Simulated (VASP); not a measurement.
# Si (R-3m) in VASP: notebook

Runs on Si. Level: r2SCAN. Tasks: dielectric tensor.

Everything below comes from runs of VASP 6.6.1. Logs are shortened: lines on timing, memory, paths and dates and some standing lists are left out, and cuts for length are marked.

## Step 1: The cell of the first run

It takes space group R-3m (No. 166, trigonal). Conventional cell: a = 3.811 Å, b = 3.811 Å, c = 9.470 Å, α = 90.00°, β = 90.00°, γ = 120.00°. Within 3.1 Å of Si (site symmetry 3m) lie 4 Si at 2.34 to 2.36 Å.

## Step 2: Dielectric tensor, r2SCAN (epitaxial 111 strain -1.0%)

The input, INCAR:

```
PREC     = Accurate       # precision mode
ENCUT    = 520            # plane-wave cutoff, eV
EDIFF    = 1E-8           # SCF threshold, eV
ISMEAR   = 0              # smearing method
SIGMA    = 0.01           # smearing width, eV
LREAL    = F              # projectors in reciprocal space
LASPH    = T              # aspherical terms in the spheres
NELM     = 100            # most SCF steps
ALGO     = Normal         # electronic algorithm
ISIF     = 2              # what is computed and relaxed
LWAVE    = F              # write WAVECAR
LCHARG   = F              # write CHGCAR
METAGGA  = R2SCAN         # meta-GGA
LMIXTAU  = T            
LCALCEPS = T
```

The input, KPOINTS:

```
Automatic mesh
0
Gamma
  6 6 6
```

The input, POSCAR:

```
Si
1.0
    0.0258862294      2.7207839361      2.7207839361
    2.7207839361      0.0258862294      2.7207839361
    2.7207839361      2.7207839361      0.0258862294
Si
2
Direct
    0.0006120971      0.0006120971      0.0006120971
    0.2493879029      0.2493879029      0.2493879029
```

Potentials or basis: VASP PAW PBE potentials, release 64 (Si).

The run is started by

```
> cat potpaw_PBE.64/Si/POTCAR > POTCAR
> mpirun -np 1 vasp_std > vasp.out
```

OUTCAR:

```text
PREC = Accurate
   ENCUT = 520
   EDIFF = 1E-8
   ISMEAR = 0
   LREAL = F
   LASPH = T
   NELM = 100
   ISIF = 2
   METAGGA = R2SCAN

 ion  position               nearest neighbor table
   1  0.001  0.001  0.001-   2 2.34   2 2.34   2 2.34   2 2.36
   2  0.249  0.249  0.249-   1 2.34   1 2.34   1 2.34   1 2.36

  LATTYP: Found a trigonal (rhomboedric) cell.
 ALAT       =     3.8478566177
 COS(alpha) =     0.5094911941

  Lattice vectors:

 A1 = (   0.0258862294,   2.7207839361,   2.7207839361)
 A2 = (   2.7207839361,   0.0258862294,   2.7207839361)
 A3 = (   2.7207839361,   2.7207839361,   0.0258862294)

Analysis of symmetry for initial positions (statically):
=====================================================================
 Subroutine PRICEL returns:
 Original cell was already a primitive cell.

 Routine SETGRP: Setting up the symmetry group for a
 trigonal (rhombohedral) supercell.

 Subroutine GETGRP returns: Found 12 space group operations
 (whereof  6 operations were pure point group operations)
 out of a pool of 12 trial point group operations.

The static configuration has the point symmetry C_3v.
 The point group associated with its full space group is D_3d.

Analysis of symmetry for dynamics (positions and initial velocities):
=====================================================================
 Subroutine PRICEL returns:
 Original cell was already a primitive cell.

 Routine SETGRP: Setting up the symmetry group for a
 trigonal (rhombohedral) supercell.

 Subroutine GETGRP returns: Found 12 space group operations
 (whereof  6 operations were pure point group operations)
 out of a pool of 12 trial point group operations.

The dynamic configuration has the point symmetry C_3v.
 The point group associated with its full space group is D_3d.

 Subroutine INISYM returns: Found 12 space group operations
 (whereof  6 operations are pure point group operations),
 and found     1 'primitive' translations

----------------------------------------------------------------------------------------

                                     Primitive cell

  volume of cell :      39.7072

  direct lattice vectors                    reciprocal lattice vectors
     0.025886229  2.720783936  2.720783936    -0.186414238  0.184657361  0.184657361
     2.720783936  0.025886229  2.720783936     0.184657361 -0.186414238  0.184657361
     2.720783936  2.720783936  0.025886229     0.184657361  0.184657361 -0.186414238

  length of vectors
     3.847856618  3.847856618  3.847856618     0.320853471  0.320853471  0.320853471

  position of ions in fractional coordinates (direct lattice)
     0.000612097  0.000612097  0.000612097
     0.249387903  0.249387903  0.249387903

  ion indices of the primitive-cell ions
   primitive index   ion index
                 1           1
                 2           2

----------------------------------------------------------------------------------------

 KPOINTS: Automatic mesh

Automatic generation of k-mesh.
 Grid dimensions read from file:
 generate k-points for:    6    6    6

 Generating k-lattice:

  Cartesian coordinates                     Fractional coordinates (reciprocal lattice)
    -0.031069040  0.030776227  0.030776227     0.166666667  0.000000000  0.000000000
     0.030776227 -0.031069040  0.030776227     0.000000000  0.166666667  0.000000000
     0.030776227  0.030776227 -0.031069040     0.000000000  0.000000000  0.166666667

  Length of vectors
     0.053475578  0.053475578  0.053475578

  Shift w.r.t. Gamma in fractional coordinates (k-lattice)
     0.000000000  0.000000000  0.000000000

 Subroutine IBZKPT returns following result:
 ===========================================

 Found     32 irreducible k-points:

 Following reciprocal coordinates:
            Coordinates               Weight
  0.000000  0.000000  0.000000      1.000000
  0.166667  0.000000  0.000000      6.000000
  0.333333  0.000000 -0.000000      6.000000
  0.500000  0.000000  0.000000      3.000000
  0.166667  0.166667  0.000000      6.000000
  0.333333  0.166667  0.000000     12.000000
[... 16 lines left out ...]
  0.500000  0.500000  0.166667      6.000000
 -0.333333  0.500000  0.166667     12.000000
 [... further k-points ...]
   k-points           NKPTS =     32   k-points in BZ     NKDIM =     32   number of bands    NBANDS=      8
   number of dos      NEDOS =    301   number of ions     NIONS =      2
   total plane-waves  NPLWV =  27000
   dimension x,y,z NGX =    30 NGY =   30 NGZ =   30
   dimension x,y,z NGXF=    60 NGYF=   60 NGZF=   60
   ions per type =               2
   NGX,Y,Z   is equivalent  to a cutoff of  12.96, 12.96, 12.96 a.u.
   NGXF,Y,Z  is equivalent  to a cutoff of  25.92, 25.92, 25.92 a.u.
 SYSTEM =  unknown system
   PREC   = accura    normal or accurate (medium, high low for compatibility)
   ISTART =      0    job   : 0-new  1-cont  2-samecut
   ICHARG =      2    charge: 1-file 2-atom 10-const
   ISPIN  =      1    spin polarized calculation?
   LNONCOLLINEAR =      F non collinear calculations
   LSORBIT =      F    spin-orbit coupling
   LASPH  =      T    aspherical Exc in radial PAW
   ENCUT  =  520.0 eV  38.22 Ry    6.18 a.u.   7.15  7.15  7.15*2*pi/ulx,y,z
   NELM   =    100;   NELMIN=  2; NELMDL= -5     # of ELM steps
   EDIFF  = 0.1E-07   stopping-criterion for ELM
   LREAL  =      F    real-space projection
   EDIFFG = 0.1E-06   stopping-criterion for IOM
   NSW    =      0    number of steps for IOM
   IBRION =     -1    ionic relax: 0-MD 1-quasi-New 2-CG
   NFREE  =      0    steps in history (QN), initial steepest desc. (CG)
   ISIF   =      2    stress and relaxation
   ISYM   =      2    0-nonsym 1-usesym 2-fastsym
   POTIM  = 0.5000    time-step for ionic-motion
   TEBEG  =    0.0;   TEEND  =   0.0 temperature during run
   PSTRESS=    0.0 pullay stress
   NELECT =       8.0000    total number of electrons
   NUPDOWN=      -1.0000    fix difference up-down
   EMIN   =  10.00;   EMAX   =-10.00  energy-range for DOS
   EFERMI =   0.00;   METHOD = LEGACY
   ISMEAR =     0;   SIGMA  =   0.01  broadening in eV -4-tet -1-fermi 0-gaus
   EFERMI_NEDOS =   21; number of points for ismear=-14 and -15
   IALGO  =     38    algorithm
   IMIX   =      4    mixing-type and parameters
     AMIX     =   0.40;   BMIX     =  1.00
     AMIX_MAG =   1.60;   BMIX_MAG =  1.00
  volume/ion in A,a.u.               =      19.85       133.98
  Fermi-wavevector in a.u.,A,eV,Ry     =   0.959728  1.813623 12.532030  0.921078
  Thomas-Fermi vector in A             =   2.088950
   LORBIT       =      0    0 simple, 1 ext, 2 COOP (PROOUT), +10 PAW based schemes
   METAGGA = R2SCAN    functional components
   LHFCALC =     F    Hartree Fock is set to
   AEXX    =    0.0000 exact exchange contribution
   IVDW    =     0    specifies the selected vdW correction
   LEPSILON=     F    determine dielectric tensor
   LRPA    =     F    only Hartree local field effects (RPA)
   LRPA       =     F
 non-spin polarized calculation
 Gauss-broadening in eV      SIGMA  =   0.01
  energy-cutoff  :      520.00
  volume of cell :       39.71
 maximum number of plane-waves:      1076
 NGX is ok and might be reduce to    30
   NGX = 15   NGY = 15   NGZ = 15

 Total electronic dipole moment: p[elc]=(     0.00000    -0.00000     0.00000 ) |e| Angst

 number of electron       8.0000000 magnetization

 Free energy of the ion-electron system (eV)
  ---------------------------------------------------
  ext. energy  EPLUGINS =         0.00000000
  ---------------------------------------------------
  free energy    TOTEN  =       -17.52381048 eV

  energy without entropy =      -17.52381048  energy(sigma->0) =      -17.52381048

 E-fermi :   5.9197     XC(G=0):  -9.8850

 val. band max:        5.8785937312   @ k =   0.0000   0.0000   0.0000
 cond. band min:   10000.0000000000   @ k =   0.0000   0.0000   0.0000
 fundamental gap:   9994.1214062688
 Fermi energy:         5.9196570965

 k-point     1 :       0.0000    0.0000    0.0000
  band No.  band energies     occupation
      1      -6.7563      2.00000
      2       5.7349      2.00000
      3       5.8786      2.00000
      4       5.8786      2.00000
      5   10000.0000      0.00000
      6   10000.0000      0.00000
      7   10000.0000      0.00000
      8   10000.0000      0.00000
[... 243 lines left out ...]
 k-point    24 :      -0.3333    0.5000    0.1667
  band No.  band energies     occupation
      1      -2.2626      2.00000
      2      -2.1915      2.00000
      3       1.9519      2.00000
      4       2.0152      2.00000
      5   10000.0000      0.00000
      6   10000.0000      0.00000
      7   10000.0000      0.00000
      8   10000.0000      0.00000

 [... further k-points ...]

------------------------ aborting loop because EDIFF is reached ----------------------------------------

            Ionic dipole moment: p[ion]=(     5.46745     5.46745     5.46745 ) |e| Angst

 Total electronic dipole moment: p[elc]=(     0.00023     0.00023     0.02237 ) |e| Angst

 MACROSCOPIC STATIC DIELECTRIC TENSOR (including local field effects)
 ------------------------------------------------------
          11.193921     0.103827     0.103827
           0.103827    11.193921     0.103827
           0.103827     0.103827    11.193921
 ------------------------------------------------------

 PIEZOELECTRIC TENSOR (including local field effects) (e Angst)
          XX          YY          ZZ          XY          YZ          ZX
  --------------------------------------------------------------------------------
  x    -0.00000     0.00000     0.00000     0.00000     0.00000    -0.00000
  y     0.00000     0.00000    -0.00000     0.00000    -0.00000     0.00000
  z    -0.00000    -0.00000    -0.00000     0.00000     0.00000    -0.00000

 PIEZOELECTRIC TENSOR (including local field effects) (C/m^2)
          XX          YY          ZZ          XY          YZ          ZX
  --------------------------------------------------------------------------------
  x    -0.00000     0.00000     0.00000     0.00000     0.00000    -0.00000
  y     0.00000     0.00000    -0.00000     0.00000    -0.00000     0.00000
  z    -0.00000    -0.00000    -0.00000     0.00000     0.00000    -0.00000

 BORN EFFECTIVE CHARGES (including local field effects) (in |e|, cummulative output)
 ---------------------------------------------------------------------------------
 ion    1
    1    -0.00000    -0.00000     0.00000
    2    -0.00000     0.00000    -0.00000
    3     0.00000    -0.00000    -0.00000
 ion    2
    1     0.00000     0.00000    -0.00000
    2     0.00000    -0.00000     0.00000
    3    -0.00000     0.00000     0.00000

  FORCE on cell =-STRESS in cart. coord.  units (eV):
  Direction    XX          YY          ZZ          XY          YZ          ZX
  --------------------------------------------------------------------------------------
  -------------------------------------------------------------------------------------
  Total        0.3514946      0.3514946      0.3514946     -0.1982166     -0.1982166     -0.1982166
  in kB       14.1827189     14.1827189     14.1827189     -7.9979896     -7.9979896     -7.9979896
  external PRESSURE =      14.1827189 kB  Pullay stress =       0.0000000 kB

 VOLUME and BASIS-vectors are now :
 -----------------------------------------------------------------------------
  energy-cutoff  :      520.00
  volume of cell :       39.71
      direct lattice vectors                 reciprocal lattice vectors
     0.025886229  2.720783936  2.720783936    -0.186414238  0.184657361  0.184657361
     2.720783936  0.025886229  2.720783936     0.184657361 -0.186414238  0.184657361
     2.720783936  2.720783936  0.025886229     0.184657361  0.184657361 -0.186414238

 POSITION                                       TOTAL-FORCE (eV/Angst)
 -----------------------------------------------------------------------------------
      0.00335      0.00335      0.00335        -0.002180     -0.002180     -0.002180
      1.36352      1.36352      1.36352         0.002180      0.002180      0.002180
 -----------------------------------------------------------------------------------
    total drift:                               -0.000000      0.000000      0.000000

  FREE ENERGIE OF THE ION-ELECTRON SYSTEM (eV)
  ---------------------------------------------------
  free  energy   TOTEN  =       -17.5238104820 eV

  energy  without entropy=      -17.5238104820  energy(sigma->0) =      -17.52381048
```

Run time: 32 min. Hardware: 1 thread of Intel Xeon 8259CL, shared host; peak memory 0.25 GiB.

Results:

```
Band gap on the k mesh                  : 0.78 eV (least direct gap 2.58 eV)
Electronic dielectric tensor (diagonal) : 11.19
Born charges (mean of the diagonal)     : Si +0.00 e
```

Electronic dielectric tensor:
```
11.19  0.10  0.10
 0.10 11.19  0.10
 0.10  0.10 11.19
```

Born effective charge tensors (e):
atom 1, Si
```
0.00 0.00 0.00
0.00 0.00 0.00
0.00 0.00 0.00
```
atom 2, Si
```
0.00 0.00 0.00
0.00 0.00 0.00
0.00 0.00 0.00
```

Dipole moments of the cell (e·Å, modulo the quantum; the electronic one includes what the last applied field induces): ionic 5.467, 5.467, 5.467; electronic 0.000, 0.000, 0.022

Caveat: the cell differs from its parent crystal (epitaxial 111 strain -1.0%); the PAW data sets were made with another functional, which shifts forces and pressure a little. A k mesh can miss the band edges.

## Step 3: Dielectric tensor, r2SCAN (epitaxial 111 strain +1.0%)

The input, INCAR:

```
SYSTEM = Si
PREC     = Accurate       ! precision mode
ENCUT    = 520            ! plane-wave cutoff, eV
EDIFF    = 1E-8           ! SCF threshold, eV
ISMEAR   = 0              ! smearing method
SIGMA    = 0.01           ! smearing width, eV
LREAL    = .FALSE.        ! projectors in reciprocal space
LASPH    = .TRUE.         ! aspherical terms in the spheres
NELM     = 60             ! most SCF steps
ALGO     = Normal         ! electronic algorithm
ISIF     = 2              ! what is computed and relaxed
LWAVE    = .FALSE.        ! write WAVECAR
LCHARG   = .FALSE.        ! write CHGCAR
METAGGA  = R2SCAN         ! meta-GGA
LMIXTAU  = .TRUE.       
LCALCEPS = .TRUE.
```

The input, KPOINTS:

```
regular mesh
0
G
  6 6 6
  0 0 0
```

The input, POSCAR:

```
Si
1.0
   -0.0254281273      2.7239119573      2.7239119573
    2.7239119573     -0.0254281273      2.7239119573
    2.7239119573      2.7239119573     -0.0254281273
Si
2
Direct
   -0.0005705493     -0.0005705493     -0.0005705493
    0.2505705493      0.2505705493      0.2505705493
```

Potentials or basis: VASP PAW PBE potentials, release 64 (Si).

The run is started by

```
> cat potpaw_PBE.64/Si/POTCAR > POTCAR
> mpirun -np 1 vasp_std > vasp.out
```

OUTCAR:

```text
SYSTEM = Si
   PREC = Accurate
   ENCUT = 520
   EDIFF = 1E-8
   ISMEAR = 0
   LREAL = .FALSE.
   LASPH = .TRUE.
   NELM = 60
   ISIF = 2
   METAGGA = R2SCAN

 ion  position               nearest neighbor table
   1  0.999  0.999  0.999-   2 2.36   2 2.37   2 2.37   2 2.37
   2  0.251  0.251  0.251-   1 2.36   1 2.37   1 2.37   1 2.37

  LATTYP: Found a trigonal (rhomboedric) cell.
 ALAT       =     3.8522771567
 COS(alpha) =     0.4906434712

  Lattice vectors:

 A1 = (  -0.0254281273,   2.7239119573,   2.7239119573)
 A2 = (   2.7239119573,  -0.0254281273,   2.7239119573)
[... 492 lines left out ...]
    2    -0.00000    -0.00000     0.00000
    3     0.00000     0.00000     0.00000

  FORCE on cell =-STRESS in cart. coord.  units (eV):
  Direction    XX          YY          ZZ          XY          YZ          ZX
  --------------------------------------------------------------------------------------
  -------------------------------------------------------------------------------------
  Total       -0.4256180     -0.4256180     -0.4256180      0.1907801      0.1907801      0.1907801
  in kB      -16.6372847    -16.6372847    -16.6372847      7.4575398      7.4575398      7.4575398
  external PRESSURE =     -16.6372847 kB  Pullay stress =       0.0000000 kB

 VOLUME and BASIS-vectors are now :
 -----------------------------------------------------------------------------
  energy-cutoff  :      520.00
  volume of cell :       40.99
      direct lattice vectors                 reciprocal lattice vectors
    -0.025428127  2.723911957  2.723911957    -0.181008989  0.182714657  0.182714657
     2.723911957 -0.025428127  2.723911957     0.182714657 -0.181008989  0.182714657
     2.723911957  2.723911957 -0.025428127     0.182714657  0.182714657 -0.181008989

 POSITION                                       TOTAL-FORCE (eV/Angst)
 -----------------------------------------------------------------------------------
      5.41930      5.41930      5.41930         0.001729      0.001729      0.001729
      1.35869      1.35869      1.35869        -0.001729     -0.001729     -0.001729
 -----------------------------------------------------------------------------------
    total drift:                                0.000000      0.000000      0.000000

  FREE ENERGIE OF THE ION-ELECTRON SYSTEM (eV)
  ---------------------------------------------------
  free  energy   TOTEN  =       -17.5226574953 eV

  energy  without entropy=      -17.5226574953  energy(sigma->0) =      -17.52265750
```

OSZICAR:

```text
N       E                     dE             d eps       ncg     rms          rms(c)
DAV:   1    -0.689711244743E-01   -0.68971E-01   -0.33729E+03   512   0.794E+02
DAV:   2    -0.184286444619E+02   -0.18360E+02   -0.17546E+02   792   0.826E+01
[... 13 lines left out ...]
DMP:  10    -0.175226573177E+02   -0.18621E-06   -0.11829E-06   544   0.178E-06   0.226E-06
DMP:  11    -0.175226573951E+02   -0.77347E-07   -0.62975E-07   544   0.111E-06   0.903E-07
DMP:  12    -0.175226574397E+02   -0.44618E-07   -0.40418E-07   544   0.671E-07   0.653E-07
DMP:  13    -0.175226574693E+02   -0.29602E-07   -0.23541E-07   544   0.344E-07   0.470E-07
DMP:  14    -0.175226574863E+02   -0.17000E-07   -0.12560E-07   544   0.175E-07   0.267E-07
DMP:  15    -0.175226574953E+02   -0.90039E-08   -0.69298E-08   544   0.970E-08   0.147E-07
   1 F= -.17522657E+02 E0= -.17522657E+02  d E =-.555045E-29
```

Wall time 34 min (1 thread of Intel Xeon 8259CL, shared host); peak memory 0.24 GiB.

Results:

* Band gap on the k mesh: 0.81 eV (least direct gap 2.61 eV)
* Electronic dielectric tensor (diagonal): 11.28
* Born charges (mean of the diagonal): Si +0.00 e

Levels at points of the mesh, in eV from the valence-band top:
```tsv
k point	band 2	band 3	band 4	band 5	band 6	band 7
(0.00, 0.00, 0.00)	-0.12	-0.12	0.00	2.61	2.61	2.74
(0.50, 0.00, 0.00)	-7.24	-1.33	-1.28	1.76	3.49	3.58
(0.50, 0.50, 0.00)	-8.14	-3.09	-2.97	0.81	0.95	10.54
(0.50, 0.50, 0.50)	-7.22	-1.41	-1.41	1.56	3.45	3.45
```

Electronic dielectric tensor:
```
11.28 -0.05 -0.05
-0.05 11.28 -0.05
-0.05 -0.05 11.28
```

Born effective charge tensors (e):
atom 1, Si
```
0.00 0.00 0.00
0.00 0.00 0.00
0.00 0.00 0.00
```
atom 2, Si
```
0.00 0.00 0.00
0.00 0.00 0.00
0.00 0.00 0.00
```

Dipole moments of the cell (e·Å, modulo the quantum; the electronic one includes what the last applied field induces): ionic 5.422, 5.422, 5.422; electronic 0.000, 0.000, 0.023

Caveat: the cell differs from its parent crystal (epitaxial 111 strain +1.0%); the PAW data sets were made with another functional, which shifts forces and pressure a little.

Where the log of VASP gives a gap of about 10000 eV, its empty bands hold a placeholder energy. The results here don't use that gap.

A second look at the settings:

There is a warning in the output of the VASP runs behind these results:

```
One or more components of EFIELD_PEAD are too large for comfort. In
all probability, you are too near to the onset of Zener tunneling.
Possible SOLUTIONS:
) Choose a smaller electric field.
) Use a less dense grid of k-points.
```

The finite field is too strong for this gap and k mesh. Near the onset of Zener tunnelling the polarised state is no longer stable, and the response needn't be linear. A weaker field also needs a tight EDIFF, as the signal shrinks with it.

The runs in the next table were repeated with the change shown and all else as before. The warning no longer appears.

| run | change | quantity | first run | second run |
| --- | --- | --- | --- | --- |
| Si, r2SCAN, 6×6×6 mesh, input cell of 19.85 Å³ per atom | EFIELD_PEAD default → 0.002 0.002 0.002 | electronic dielectric constant, mean of the diagonal | 11.19 | 11.26 |
| Si, r2SCAN, 6×6×6 mesh, input cell of 20.49 Å³ per atom | EFIELD_PEAD default → 0.002 0.002 0.002 | electronic dielectric constant, mean of the diagonal | 11.28 | 11.33 |

The values in the table hardly move, which could only be known by checking.

All runs used VASP 6.6.1, the later ones in a build with local bug fixes. The second runs took 297 s to 5.2 min each on one core of an Intel Xeon, on a shared host.
